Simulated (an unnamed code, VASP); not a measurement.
## PtS2: VASP beside the unnamed code

Aim: how closely do two programs agree when they are given the same cell, functional and k mesh? The cell is taken from a series of runs on this material, whose earlier steps may have relaxed, scaled, displaced or heated it; both programs get it as it stands.

Main program and level: unnamed code; plane waves, with VASP 6.6.1 beside it; PBE.

### Step 1. Set-up

The cell holds 3 atoms: 1 Pt and 2 S. Its edges and angles: a = 3.485 Å, b = 3.590 Å, c = 30.000 Å, α = 90.0°, β = 90.0°, γ = 119.0°. Vacuum lies along c.

As a file:

```xyz
3
Lattice="3.4852 0.0000 0.0000 -1.7426 3.1390 0.0000 0.0000 0.0000 30.0000" Properties=species:S:1:pos:R:3
Pt    0.0000    2.1895   10.0000
S     1.7426    0.9979   11.3431
S     1.7426    0.9979    8.6569
```

### Step 2. VASP: zone-centre phonons, PBE

Second derivatives magnify differences that forces hide, and they need a tight electronic threshold.

Lines of VASP's logs that name or quote its potential files are left out.

INCAR reads:

```
SYSTEM = PtS2
PREC = Accurate
ENCUT = 500
EDIFF = 1E-08
NELM = 120
ISMEAR = 1
SIGMA = 0.2
LREAL = .FALSE.
ALGO = Normal
GGA = PE
NBANDS = 17
LASPH = .TRUE.
LORBIT = 11
LWAVE = .FALSE.
LCHARG = .FALSE.
ISIF = 2
LDIPOL = .TRUE.
IDIPOL = 3
DIPOL = 0.5 0.5 0.333
LVHAR = .TRUE.
IBRION = 8
GGA_COMPAT = .FALSE.
NELMDL = -8
KPAR = 2
```

POSCAR reads:

```
PtS2
1.0
    3.4852388710      0.0000000000      0.0000000000
   -1.7426194355      3.1390376165      0.0000000000
    0.0000000000      0.0000000000     30.0000000000
Pt S
1 2
Direct
    0.3487547028      0.6975094056      0.3333333333
    0.6589559819      0.3179119639      0.3781023919
    0.6589559819      0.3179119639      0.2885642748
```

KPOINTS reads:

```
Automatic mesh
0
Gamma
15 15 1
0 0 0
```

PAW data sets: Pt and S (PBE family, release 64).

On the command line:

```sh
$ mpirun -np 2 vasp_std
```

Numbers of over 12 decimals in the logs are rounded to 6 here.

The log of the run:

```text
[banner, memory and clock lines left out]
running    2 mpi-ranks, on    1 nodes
 distrk:  each k-point on    1 cores,    2 groups
 distr:  one band on    1 cores,    1 groups

 POSCAR found type information on POSCAR PtS
 POSCAR found :  2 types and       3 ions
 LDA part: xc-table for (Slater+PW92), standard interpolation
 POSCAR, INCAR and KPOINTS ok, starting setup
 FFT: planning ... GRIDC
 FFT: planning ... GRID_SOFT
 FFT: planning ... GRID
 WAVECAR not read
 entering main loop
       N       E                     dE             d eps       ncg     rms          rms(c)
DAV:   1     0.174560995603E+03    0.17456E+03   -0.67925E+03  2176   0.881E+02
DAV:   2     0.574083351039E+01   -0.16882E+03   -0.16071E+03  3682   0.164E+02
DAV:   3    -0.142747405700E+02   -0.20016E+02   -0.19767E+02  2782   0.705E+01
DAV:   4    -0.146895511117E+02   -0.41481E+00   -0.40471E+00  2951   0.118E+01
DAV:   5    -0.146995469979E+02   -0.99959E-02   -0.99892E-02  3093   0.175E+00
DAV:   6    -0.146998705345E+02   -0.32354E-03   -0.32351E-03  3315   0.307E-01
DAV:   7    -0.146998794222E+02   -0.88876E-05   -0.88878E-05  3117   0.391E-02
DAV:   8    -0.146998798931E+02   -0.47092E-06   -0.47081E-06  3422   0.736E-03    0.173E+01
DAV:   9    -0.141500988062E+02    0.54978E+00   -0.11202E+01  3023   0.235E+01    0.135E+01
DAV:  10    -0.137904879046E+02    0.35961E+00   -0.36640E+00  2735   0.181E+01    0.519E+00
DAV:  11    -0.136685272953E+02    0.12196E+00   -0.40037E-01  2769   0.497E+00    0.753E-01
DAV:  12    -0.136621096182E+02    0.64177E-02   -0.41283E-02  2898   0.152E+00    0.238E-01
DAV:  13    -0.136622940077E+02   -0.18439E-03   -0.26695E-03  2788   0.355E-01    0.126E-01
DAV:  14    -0.136622938822E+02    0.12546E-06   -0.35564E-04  2890   0.166E-01    0.738E-02
[...]
DAV:  23    -0.136622999972E+02   -0.24042E-05   -0.11412E-07  2000   0.752E-04    0.352E-04
DAV:  24    -0.136623005439E+02   -0.54675E-06   -0.66607E-09  2438   0.275E-04    0.201E-04
DAV:  25    -0.136623012867E+02   -0.74276E-06   -0.19824E-08  2183   0.263E-04    0.124E-04
DAV:  26    -0.136623014707E+02   -0.18396E-06   -0.23165E-09  2429   0.146E-04    0.389E-05
DAV:  27    -0.136623016084E+02   -0.13778E-06   -0.15332E-09  2307   0.115E-04    0.671E-05
DAV:  28    -0.136623016597E+02   -0.51293E-07    0.20068E-11  2321   0.425E-05    0.123E-05
DAV:  29    -0.136623017025E+02   -0.42787E-07   -0.93715E-11  2240   0.571E-05    0.512E-05
DAV:  30    -0.136623017094E+02   -0.68542E-08    0.21089E-10  2263   0.304E-05
   1 F= -.13662302E+02 E0= -.13662125E+02  d E =-.531011E-03
 Linear response reoptimize wavefunctions to high precision
DAV:   1    -0.136623017126E+02   -0.32646E-08    0.23635E-10  1958   0.130E-05
DAV:   2    -0.136623017126E+02    0.18190E-10    0.25297E-10  2367   0.409E-06
 Linear response DOF=           6
 Linear response progress:
  Degree of freedom:   1/  6
       N       E                     dE             d eps       ncg     rms          rms(c)
RMM:   1    -0.257076504982E+00   -0.25708E+00   -0.28703E-01  6903   0.330E+00
RMM:   2    -0.251294650096E+00    0.57819E-02   -0.79610E-03  6011   0.520E-01    0.206E-01
RMM:   3    -0.251129997996E+00    0.16465E-03   -0.55447E-04  5956   0.138E-01    0.124E-01
RMM:   4    -0.251680289687E+00   -0.55029E-03   -0.76507E-04  6367   0.150E-01    0.290E-02
RMM:   5    -0.251658946843E+00    0.21343E-04   -0.53927E-05  6242   0.458E-02    0.889E-03
RMM:   6    -0.251662304574E+00   -0.33577E-05   -0.27836E-06  6608   0.107E-02    0.211E-03
RMM:   7    -0.251653694490E+00    0.86101E-05   -0.53258E-07  6786   0.427E-03    0.108E-03
RMM:   8    -0.251643593826E+00    0.10101E-04   -0.33506E-08  6827   0.198E-03    0.649E-04
RMM:   9    -0.251638778796E+00    0.48150E-05    0.16978E-08  6617   0.100E-03    0.142E-04
RMM:  10    -0.251637231888E+00    0.15469E-05   -0.23920E-07  6985   0.309E-04    0.315E-05
RMM:  11    -0.251637406002E+00   -0.17411E-06   -0.17706E-08  7156   0.106E-04    0.264E-05
RMM:  12    -0.251637669126E+00   -0.26312E-06   -0.41494E-08  6792   0.559E-05    0.675E-06
RMM:  13    -0.251637732436E+00   -0.63310E-07   -0.29872E-09  7153   0.309E-05    0.310E-06
RMM:  14    -0.251637746370E+00   -0.13935E-07    0.34650E-09  6987   0.260E-05    0.951E-07
[...]
RMM:   3    -0.249265518976E+00   -0.11516E-03   -0.48832E-04  3404   0.132E-01    0.145E-01
RMM:   4    -0.249641578708E+00   -0.37606E-03   -0.47468E-04  3743   0.127E-01    0.708E-02
RMM:   5    -0.249899733116E+00   -0.25815E-03   -0.15749E-04  3697   0.703E-02    0.159E-02
RMM:   6    -0.249840579623E+00    0.59153E-04   -0.15172E-05  3718   0.231E-02    0.536E-03
RMM:   7    -0.249827239778E+00    0.13340E-04   -0.17478E-06  3891   0.785E-03    0.136E-03
RMM:   8    -0.249821448049E+00    0.57917E-05   -0.34918E-07  3823   0.342E-03    0.632E-04
RMM:   9    -0.249815119067E+00    0.63290E-05   -0.21120E-08  3860   0.863E-04    0.220E-04
RMM:  10    -0.249813966685E+00    0.11524E-05   -0.82283E-09  3886   0.388E-04    0.146E-04
RMM:  11    -0.249813618093E+00    0.34859E-06   -0.26034E-08  3922   0.308E-04    0.888E-05
RMM:  12    -0.249813605253E+00    0.12841E-07   -0.83269E-08  3959   0.238E-04    0.451E-05
RMM:  13    -0.249813850729E+00   -0.24548E-06   -0.10237E-07  4061   0.202E-04    0.267E-05
[...]
RMM:  20    -0.277531977634E+00    0.25839E-06   -0.12673E-07  4043   0.499E-05    0.414E-06
RMM:  21    -0.277531888576E+00    0.89057E-07   -0.68844E-08  3979   0.414E-05    0.221E-06
RMM:  22    -0.277531915014E+00   -0.26437E-07   -0.54407E-08  3842   0.242E-05    0.137E-06
RMM:  23    -0.277531957636E+00   -0.42623E-07   -0.15372E-08  3808   0.234E-05    0.784E-07
RMM:  24    -0.277531996917E+00   -0.39281E-07   -0.18687E-08  3784   0.215E-05    0.781E-07
RMM:  25    -0.277532029718E+00   -0.32801E-07   -0.42019E-09  3606   0.207E-05    0.411E-07
RMM:  26    -0.277532055876E+00   -0.26157E-07   -0.76891E-09  3893   0.213E-05    0.110E-07
RMM:  27    -0.277532054276E+00    0.15992E-08   -0.22932E-08  3409   0.203E-05    0.791E-08
 first order change of Fermi-energy   0.99924E-01
 force on displaced ion       1 direction 3 :   0.000   0.003  -0.075
 Linear response progress:
  Degree of freedom:   4/  6
       N       E                     dE             d eps       ncg     rms          rms(c)
RMM:   1    -0.983782665141E-01   -0.98378E-01    0.12873E-03  9311   0.200E+00
RMM:   2    -0.963524068029E-01    0.20259E-02   -0.28674E-03  6285   0.321E-01    0.113E-01
RMM:   3    -0.963931749255E-01   -0.40768E-04   -0.11515E-04  6225   0.668E-02    0.621E-02
RMM:   4    -0.965387777104E-01   -0.14560E-03   -0.25972E-05  6642   0.321E-02    0.109E-02
RMM:   5    -0.965631969324E-01   -0.24419E-04   -0.13073E-06  6947   0.777E-03    0.400E-03
RMM:   6    -0.965585485935E-01    0.46483E-05   -0.94882E-07  6900   0.354E-03    0.307E-03
RMM:   7    -0.965569345857E-01    0.16140E-05    0.19387E-07  6811   0.197E-03    0.823E-04
RMM:   8    -0.965582859079E-01   -0.13513E-05    0.17450E-07  6966   0.702E-04    0.427E-04
RMM:   9    -0.965590447138E-01   -0.75881E-06   -0.14172E-07  6878   0.391E-04    0.112E-04
RMM:  10    -0.965589354163E-01    0.10930E-06   -0.20222E-08  7167   0.110E-04    0.486E-05
RMM:  11    -0.965588445553E-01    0.90861E-07   -0.28760E-08  6894   0.752E-05    0.104E-05
RMM:  12    -0.965588616378E-01   -0.17083E-07   -0.53354E-08  7416   0.391E-05    0.667E-06
RMM:  13    -0.965588878276E-01   -0.26190E-07   -0.18219E-08  6898   0.349E-05    0.154E-06
RMM:  14    -0.965588841522E-01    0.36754E-08   -0.17981E-08  7169   0.297E-05    0.106E-06
 first order change of Fermi-energy   0.15506E-02
 force on displaced ion       2 direction 1 :  -0.774  -0.012  -0.009
 Linear response progress:
  Degree of freedom:   5/  6
       N       E                     dE             d eps       ncg     rms          rms(c)
RMM:   1    -0.996238079972E-01   -0.99624E-01    0.14227E-02  5300   0.203E+00
RMM:   2    -0.974275858057E-01    0.21962E-02   -0.31702E-03  3589   0.333E-01    0.152E-01
RMM:   3    -0.975566184047E-01   -0.12903E-03   -0.21730E-04  3875   0.896E-02    0.914E-02
RMM:   4    -0.977759859370E-01   -0.21937E-03   -0.43702E-04  3941   0.805E-02    0.905E-02
RMM:   5    -0.976692968621E-01    0.10669E-03   -0.13081E-04  3922   0.528E-02    0.161E-02
RMM:   6    -0.976775346151E-01   -0.82378E-05    0.59807E-06  3880   0.170E-02    0.663E-03
RMM:   7    -0.976676411717E-01    0.98934E-05   -0.23044E-06  3877   0.665E-03    0.181E-03
RMM:   8    -0.976653633798E-01    0.22778E-05   -0.75282E-07  3905   0.154E-03    0.819E-04
RMM:   9    -0.976677595106E-01   -0.23961E-05   -0.34963E-07  3902   0.761E-04    0.200E-04
RMM:  10    -0.976677517582E-01    0.77524E-08    0.18038E-07  4001   0.222E-04    0.114E-04
RMM:  11    -0.976674150195E-01    0.33674E-06    0.13061E-07  3958   0.226E-04    0.507E-05
RMM:  12    -0.976675397252E-01   -0.12471E-06    0.79401E-09  4114   0.855E-05    0.349E-05
RMM:  13    -0.976675642605E-01   -0.24535E-07    0.14982E-07  4013   0.187E-04    0.220E-05
RMM:  14    -0.976675711757E-01   -0.69152E-08    0.37350E-07  4183   0.755E-05    0.128E-05
RMM:  15    -0.976675348603E-01    0.36315E-07    0.27195E-08  4147   0.725E-05    0.610E-06
RMM:  16    -0.976675306706E-01    0.41898E-08    0.13874E-07  4218   0.508E-05    0.401E-06
RMM:  17    -0.976675313737E-01   -0.70315E-09    0.45021E-08  4223   0.483E-05    0.219E-06
 first order change of Fermi-energy   0.50602E+00
 force on displaced ion       2 direction 2 :  -0.000  -3.368  -1.670
 Linear response progress:
  Degree of freedom:   6/  6
       N       E                     dE             d eps       ncg     rms          rms(c)
RMM:   1    -0.143632652225E+00   -0.14363E+00    0.37513E-02  5775   0.205E+00
RMM:   2    -0.137506560388E+00    0.61261E-02   -0.54685E-03  3789   0.489E-01    0.424E-01
RMM:   3    -0.147127785256E+00   -0.96212E-02   -0.29935E-02  4165   0.607E-01    0.681E-01
RMM:   4    -0.132296261757E+00    0.14832E-01   -0.84472E-03  3947   0.372E-01    0.148E-01
RMM:   5    -0.132277387127E+00    0.18875E-04   -0.41399E-04  3858   0.102E-01    0.535E-02
RMM:   6    -0.132425298771E+00   -0.14791E-03   -0.42819E-05  3839   0.360E-02    0.223E-02
RMM:   7    -0.132491314583E+00   -0.66016E-04   -0.17259E-05  3800   0.251E-02    0.136E-02
RMM:   8    -0.132546871265E+00   -0.55557E-04   -0.32576E-06  3890   0.862E-03    0.304E-03
RMM:   9    -0.132586647886E+00   -0.39777E-04   -0.13346E-06  3930   0.422E-03    0.146E-03
RMM:  10    -0.132621760199E+00   -0.35112E-04   -0.47285E-07  3942   0.271E-03    0.735E-04
RMM:  11    -0.132658672893E+00   -0.36913E-04    0.40480E-07  3896   0.232E-03    0.311E-04
RMM:  12    -0.132665193177E+00   -0.65203E-05    0.25248E-06  4103   0.943E-04    0.212E-04
RMM:  13    -0.132671032418E+00   -0.58392E-05   -0.47795E-07  4053   0.953E-04    0.101E-04
RMM:  14    -0.132671344030E+00   -0.31161E-06   -0.69690E-07  4146   0.468E-04    0.624E-05
RMM:  15    -0.132670991568E+00    0.35246E-06   -0.38488E-07  4194   0.379E-04    0.394E-05
RMM:  16    -0.132669454583E+00    0.15370E-05   -0.10772E-07  4188   0.241E-04    0.242E-05
RMM:  17    -0.132668527133E+00    0.92745E-06   -0.45133E-07  4143   0.140E-04    0.127E-05
RMM:  18    -0.132667856037E+00    0.67110E-06   -0.14561E-07  4133   0.968E-05    0.622E-06
RMM:  19    -0.132667603047E+00    0.25299E-06   -0.17701E-07  4088   0.655E-05    0.286E-06
RMM:  20    -0.132667518044E+00    0.85003E-07    0.23378E-09  4062   0.542E-05    0.222E-06
RMM:  21    -0.132667518133E+00   -0.89153E-10    0.10987E-08  3872   0.380E-05    0.101E-06
 first order change of Fermi-energy  -0.10367E+01
 force on displaced ion       2 direction 3 :   0.000  -1.558  -6.258
 Linear response finished
```

Parts of OUTCAR (step 2):

```text
ion  position               nearest neighbor table
   1  0.349  0.698  0.333-   3 2.37   2 2.37   3 2.50   3 2.50   2 2.50   2 2.50
   2  0.659  0.318  0.378-   1 2.37   1 2.50   1 2.50   3 2.69
   3  0.659  0.318  0.289-   1 2.37   1 2.50   1 2.50   2 2.69

  LATTYP: Found a base centered orthorhombic cell.
 ALAT       =     3.4852388710
 B/A-ratio  =     1.8013328398
 C/A-ratio  =     8.6077313809

 Subroutine GETGRP returns: Found  4 space group operations
 (whereof  2 operations were pure point group operations)

The static configuration has the point symmetry C_1h.
 The point group associated with its full space group is C_2v.

 Found     64 irreducible k-points:

   k-points           NKPTS =     64   k-points in BZ     NKDIM =     64   number of bands    NBANDS=     17

   dimension x,y,z NGX =    28 NGY =   28 NGZ =  224
   dimension x,y,z NGXF=    56 NGYF=   56 NGZF=  448

   ENCUT  =  500.0 eV  36.75 Ry    6.06 a.u.   6.35  6.55 54.70*2*pi/ulx,y,z

   NELECT =      22.0000    total number of electrons

 k-points in reciprocal lattice and weights: Automatic mesh
   0.00000000  0.00000000  0.00000000       0.004
   0.06666667  0.00000000  0.00000000       0.018
   0.13333333  0.00000000  0.00000000       0.018
   0.20000000  0.00000000  0.00000000       0.018
   0.26666667  0.00000000  0.00000000       0.018
   0.33333333  0.00000000  0.00000000       0.018
   0.40000000  0.00000000  0.00000000       0.018
   0.46666667  0.00000000  0.00000000       0.018
   0.00000000  0.06666667  0.00000000       0.009
[...]
0.00000000  0.46666667  0.00000000       0.009
   0.06666667  0.46666667  0.00000000       0.009

 dipolmoment           0.000000      0.000000      0.000000 electrons x Angstroem

 average (electrostatic) potential at core
       1 -77.8422       2 -95.7071       3 -95.7071

  Total       -0.9137207     -0.4870270     -0.1514268      0.0000000      0.0000000      0.0000000
  in kB       -4.4603993     -2.3774604     -0.7392019      0.0000000      0.0000000      0.0000000
  external PRESSURE =      -2.5256872 kB  Pullay stress =       0.0000000 kB

  energy-cutoff  :      500.00
  volume of cell :      328.21
      direct lattice vectors                 reciprocal lattice vectors
     3.485238871  0.000000000  0.000000000     0.286924379  0.159284488  0.000000000
    -1.742619435  3.139037617  0.000000000     0.000000000  0.318568976  0.000000000
     0.000000000  0.000000000 30.000000000     0.000000000  0.000000000  0.033333333

 POSITION                                       TOTAL-FORCE (eV/Angst)
 -----------------------------------------------------------------------------------
      0.00000      2.18951     10.00000        -0.000000      0.008327      0.000000
      1.74262      0.99794     11.34307         0.000000     -0.004164     -0.046244
      1.74262      0.99794      8.65693         0.000000     -0.004164      0.046244
 -----------------------------------------------------------------------------------
    total drift:                                0.000000     -0.000131      0.000047

 Eigenvectors and eigenvalues of the dynamical matrix
 ----------------------------------------------------

   1 f  =    8.910336 THz    55.985292 2PiTHz  297.216816 cm-1    36.850172 meV
             X         Y         Z           dx          dy          dz
      0.000000  2.189508 10.000000    -0.000000    0.086131    0.000000
      1.742619  0.997938 11.343072     0.000000   -0.106060   -0.696449
      1.742619  0.997938  8.656928    -0.000000   -0.106060    0.696449

   2 f  =    6.451382 THz    40.535227 2PiTHz  215.194929 cm-1    26.680759 meV
             X         Y         Z           dx          dy          dz
      0.000000  2.189508 10.000000    -0.000000    0.000000    0.274404
      1.742619  0.997938 11.343072     0.000000   -0.522479   -0.435163
      1.742619  0.997938  8.656928    -0.000000    0.522479   -0.435163

   3 f  =    6.132430 THz    38.531194 2PiTHz  204.555845 cm-1    25.361681 meV
             X         Y         Z           dx          dy          dz
      0.000000  2.189508 10.000000     0.000000   -0.489756    0.000000
      1.742619  0.997938 11.343072    -0.000000    0.604244   -0.122303
      1.742619  0.997938  8.656928     0.000000    0.604244    0.122303

   4 f  =    3.720782 THz    23.378360 2PiTHz  124.111915 cm-1    15.387909 meV
             X         Y         Z           dx          dy          dz
      0.000000  2.189508 10.000000     0.000000    0.000000   -0.000000
      1.742619  0.997938 11.343072    -0.707107    0.000000   -0.000000
      1.742619  0.997938  8.656928     0.707107    0.000000   -0.000000

   5 f  =    1.735132 THz    10.902157 2PiTHz   57.877781 cm-1     7.175927 meV
             X         Y         Z           dx          dy          dz
      0.000000  2.189508 10.000000    -0.000000   -0.000000    0.462939
      1.742619  0.997938 11.343072    -0.000000   -0.324866    0.536010
      1.742619  0.997938  8.656928    -0.000000    0.324866    0.536010

   6 f  =    0.011086 THz     0.069653 2PiTHz    0.369775 cm-1     0.045846 meV
             X         Y         Z           dx          dy          dz
      0.000000  2.189508 10.000000     0.864170   -0.000000    0.000000
      1.742619  0.997938 11.343072     0.355817   -0.000000   -0.000000
      1.742619  0.997938  8.656928     0.355817   -0.000000    0.000000

   7 f/i=    0.001476 THz     0.009272 2PiTHz    0.049222 cm-1     0.006103 meV
             X         Y         Z           dx          dy          dz
      0.000000  2.189508 10.000000     0.000000    0.867594    0.000000
      1.742619  0.997938 11.343072     0.000000    0.351625    0.000101
      1.742619  0.997938  8.656928     0.000000    0.351625   -0.000101

   8 f/i=    1.655994 THz    10.404919 2PiTHz   55.238022 cm-1     6.848639 meV
             X         Y         Z           dx          dy          dz
      0.000000  2.189508 10.000000    -0.503201    0.000000    0.000000
      1.742619  0.997938 11.343072     0.611060    0.000000   -0.000000
      1.742619  0.997938  8.656928     0.611060    0.000000    0.000000

   9 f/i=    2.277566 THz    14.310369 2PiTHz   75.971422 cm-1     9.419252 meV
             X         Y         Z           dx          dy          dz
      0.000000  2.189508 10.000000    -0.000000    0.000000   -0.842846
      1.742619  0.997938 11.343072     0.000000   -0.348537    0.152731
      1.742619  0.997938  8.656928     0.000000    0.348537    0.152731

 ELASTIC MODULI CONTR FROM IONIC RELAXATION (kBar)
 Direction    XX          YY          ZZ          XY          YZ          ZX
 --------------------------------------------------------------------------------
 XX        -132.8984    -89.0571   -135.0471     -0.0000     -0.0000      0.0000
 YY         -89.0571   -276.1450   -193.9881      0.0000      0.0000     -0.0000
 ZZ        -135.0471   -193.9881   -186.7089      0.0000     -0.0000     -0.0000
 XY          -0.0000      0.0000      0.0000      0.0000      0.0000      0.0000
 YZ          -0.0000     -0.0000     -0.0000      0.0000    -71.8838     -0.0000
 ZX           0.0000     -0.0000     -0.0000      0.0000     -0.0000    -26.3864
 --------------------------------------------------------------------------------

 vacuum level on the upper side and lower side of the slab         2.022         2.022
```

Energies printed during the response cycles are not total energies of the cell.

### Rerun: the dipole correction in a response run

The input of VASP's phonon run in step 2 combines linear response (IBRION = 8) with the dipole correction (LDIPOL). VASP doesn't warn of that, but in this version the combination can spoil the modes that move atoms along the normal. The modes show it: a free slab can be moved in any direction at no cost, so three of them must be zero, yet only two lie within 10 cm⁻¹ of zero.

The rerun leaves the dipole correction out. Changes to INCAR:

```diff
-LDIPOL = .TRUE.
-IDIPOL = 3
-DIPOL = 0.5 0.5 0.333
-LVHAR = .TRUE.
-KPAR = 2
+KPAR = 16
```

KPAR shares the k points among the ranks. The runs of the test:

| run | LDIPOL |
| --- | --- |
| first run | on |
| rerun | off |
| finite displacements | on |

The modes in cm⁻¹, with imaginary ones negative and each column sorted, so that a row need not be the same vibration throughout:

| no. | first run | rerun | finite displacements |
| --- | --- | --- | --- |
| 1 | -76.0 | -85.2 | -100.8 |
| 2 | -55.2 | -55.2 | -55.4 |
| 3 | 0.0 | -0.1 | -0.2 |
| 4 | 0.4 | 0.0 | 0.0 |
| 5 | 57.9 | 0.4 | 0.4 |
| 6 | 124.1 | 124.1 | 122.8 |
| 7 | 204.6 | 204.5 | 204.3 |
| 8 | 215.2 | 208.4 | 207.5 |
| 9 | 297.2 | 296.9 | 296.9 |

Finite displacements (IBRION = 6) are an independent check, and do work with the dipole correction. Row by row, the rerun and that check differ most at no. 1 (-85.2 against -100.8 cm⁻¹). Where the two methods differ, the frequency stays in doubt. The first run was on 2 MPI ranks of AMD EPYC 7R43 (Zen 3), shared host. The new runs used another build of VASP 6.6.1, on 16 MPI ranks of AMD EPYC (Zen 4) in a virtual machine, shared host.

Row by row, the first run and the rerun differ most at no. 1 (-76.0 against -85.2 cm⁻¹), no. 5 (57.9 against 0.4 cm⁻¹) and no. 8 (215.2 against 208.4 cm⁻¹). The new values replace the first ones. The other numbers above are still those of the first settings.

(Continued in part 2 of 2.)

[Lines on the potential files, build, host, timing and source positions are cut from VASP's logs without a mark.]

[Logs are printed without paths, hosts, clocks, repeated set-up lines and the standing remarks that a program may print on its own settings, such as how far it seeks lower states.]

[Hosts, paths, dates, database ids (printed as entryN), source tags and the programs' standing remarks are cut or masked in the printed files.]

[VASP runs that did not converge can be left out without a line of their own.]
